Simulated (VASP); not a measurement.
A run of VASP 6.6.1:

INCAR

```
PREC = Accurate
ENCUT = 600
EDIFF = 1E-6
ISMEAR = 0
SIGMA = 0.05
LREAL = False
LASPH = True
NELM = 120
ALGO = Normal
ISIF = 2
LWAVE = False
LCHARG = True
GGA = CA
LELF = True
LVHAR = True
NBANDS = 24
GGA_COMPAT = False
```

File KPOINTS:

```
regular mesh
0
Gamma
  12 12 6
```

File POSCAR:

```
MgO
1.0
    3.4863778627      0.0000000000      0.0000000000
   -1.7431889314      3.0192917963      0.0000000000
    0.0000000000      0.0000000000      4.1780412200
Mg O
2 2
Direct
    0.6666666667      0.3333333333      0.7500000000
    0.3333333333      0.6666666667      0.2500000000
    0.6666666667      0.3333333333      0.2500000000
    0.3333333333      0.6666666667      0.7500000000
```

Potentials or basis: VASP PAW LDA potentials, release 64 (Mg_sv, O).

Command:

```sh
$ cat potpaw_LDA.64/Mg_sv/POTCAR potpaw_LDA.64/O/POTCAR > POTCAR
$ mpirun -np 1 vasp_std > vasp.out
```

Hardware: 1 thread of Intel(R) Xeon(R) Platinum 8259CL CPU @ 2.50GHz (Skylake/Cascade Lake) (shared host).

Question: Estimate the wall time of this run.

Answer: It took 99 s on 1 thread of Intel(R) Xeon(R) Platinum 8259CL CPU @ 2.50GHz (Skylake/Cascade Lake), with other jobs on the host, peak memory 0.2 GiB. Counts: scf iterations 13, k points 76.

Checking the settings:

There is a fault in the input of the VASP run above. ENCUT = 600 eV leaves little margin over the default cutoff (ENMAX) of the Mg_sv potential. An incomplete basis shows most in the stress, where it acts as a false pressure (Pulay stress), and so also in a relaxed cell. The usual choice for stresses is about 1.3 times the largest ENMAX.

So the calculation was run again with this line in the INCAR, all else as before:

```
ENCUT = 650
```

|  | first run | second run |
| --- | --- | --- |
| pressure (GPa) | -3.73 | -4.04 |

With the change the pressure falls by 0.31 GPa. As far as this setting goes, the second run's values are the better ones. The other settings and the input cell are as before, and weren't tested.

Both runs used VASP 6.6.1, the later one in a build with local bug fixes that don't change this comparison. The second took 42 s on one core of an Intel Xeon 6975P-C, on a shared host.
